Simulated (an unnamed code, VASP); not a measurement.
**HfWS4: VASP beside the unnamed code**

Contents of INCAR:

```
ALGO = Normal
EDIFF = 1E-6
EDIFFG = -0.04
ENCUT = 600
GGA = PE
IBRION = 2
ISIF = 3
ISMEAR = 0
LASPH = T
LCHARG = F
LREAL = F
LWAVE = F
NELM = 80
NSW = 90
PREC = Accurate
SIGMA = 0.1
```

The input KPOINTS:

```
k-points
0
Gamma
  4 4 4
```

File POSCAR:

```
HfWS4
1.0
    5.4310295800      0.0000000000      0.0000000000
    0.0000000000      5.4310295800      0.0000000000
    0.0000000000      0.0000000000      5.4310295800
Hf W S
1 1 4
Direct
    0.0000000000      0.0000000000      0.0000000000
    0.5000000000      0.5000000000      0.5000000000
    0.7306612600      0.7306612600      0.7306612600
    0.2693387400      0.2693387400      0.7306612600
    0.2693387400      0.7306612600      0.2693387400
    0.7306612600      0.2693387400      0.2693387400
```

Input for the unnamed code:

```yaml
crystal:
  lattice:
    - [5.43102958, 0.0, 0.0]
    - [0.0, 5.43102958, 0.0]
    - [0.0, 0.0, 5.43102958]
  atoms:
    - { symbol: Hf, position: [0.0, 0.0, 0.0] }
    - { symbol: W, position: [0.5, 0.5, 0.5] }
    - { symbol: S, position: [0.73066126, 0.73066126, 0.73066126] }
    - { symbol: S, position: [0.26933874, 0.26933874, 0.73066126] }
    - { symbol: S, position: [0.26933874, 0.73066126, 0.26933874] }
    - { symbol: S, position: [0.73066126, 0.26933874, 0.26933874] }
basis:
  ecutwfc: 420
kpoints:
  mp_grid: { grid: [4, 4, 4] }
hamiltonian:
  xc: pbe
scf:
  occupations: { method: gaussian, width: 0.1 }
  lower_state_search: "off"
output:
  forces: true
  stress: true
  eigenvalues: true
relax:
  adjacent_minimum: "off"
  f_tol: 0.04
  max_steps: 70
  cell: { stress_tol: 0.4 }
```

Alike in both runs: task relaxation of cell and atoms; functional PBE; k mesh 4 × 4 × 4; occupations gaussian, width 0.1 eV; no spin polarisation.

```csv
,VASP,unnamed code
version,VASP 6.6.1,unnamed code
potentials or method,"VASP PAW PBE potentials, release 64 (Hf_pv, W_sv, S), cutoff 600 eV","scalar-relativistic, plane waves, PAW"
valence electrons in the cell,48,64
```

|  | VASP | unnamed code | unnamed code less VASP |
| --- | --- | --- | --- |
| gap on the k mesh at the Fermi level, each at its own relaxed structure (eV) | none | none | - |
| relaxed volume (Å³/atom) | 25.35 | 25.45 | +0.095 |
| relaxed cell length with the largest relative difference (Å) | 5.338 | 5.345 | +0.0067 |

A gap of «none» marks a metal or a gap that the smearing closes. VASP's potentials hold 48 valence electrons a cell and the unnamed code's 64, so a difference there can come from the potentials and not from the codes.

Neither program's run includes spin-orbit coupling. Noted on VASP's run: too few bands were computed for a metal, which may touch its energy and stress.

Time and hardware:

- unnamed code: 84 s of wall time on 1 thread of an Intel Xeon at 2.5 GHz (Skylake/Cascade Lake), started by `dft run input.yaml --threads 1 --pin off --max-ram 2560MiB --backend cpu --events-out ev --progress --plain --runs-dir out`.

Each time is that of a single run on a shared host, so it is rough. The unnamed code's time covers its whole relaxation, of 5 steps. The unnamed code was a development build. These times show the scale of the cost.

Checking the settings:

The output of the VASP run above holds a warning:

```
Your highest band is occupied at some k-points! Unless you are
performing a calculation for an insulator or semiconductor, without
unoccupied bands, you have included TOO FEW BANDS!! Please increase
the parameter NBANDS in file INCAR to ensure that the highest band
is unoccupied at all k-points. It is always recommended to include
a few unoccupied bands to accelerate the convergence of
molecular-dynamics runs (even for insulators or semiconductors),
since the presence of unoccupied bands improves wavefunction
prediction and helps to suppress 'band-crossings'.
```

With 28 bands the highest one wasn't always empty. A run without an empty band can't tell whether further states should be occupied, and if they should, its results are off.

The run was repeated with this line in the INCAR, and nothing else changed:

```
NBANDS = 40
```

The warning no longer appears.

|  | first run | second run |
| --- | --- | --- |
| relaxed volume per atom (Å³) | 25.35 | 25.35 |
| relaxed length of the first cell vector (Å) | 5.338 | 5.338 |

Here the values hardly move, which could only be known by checking.

Both runs used VASP 6.6.1, the later one in a build with local bug fixes.
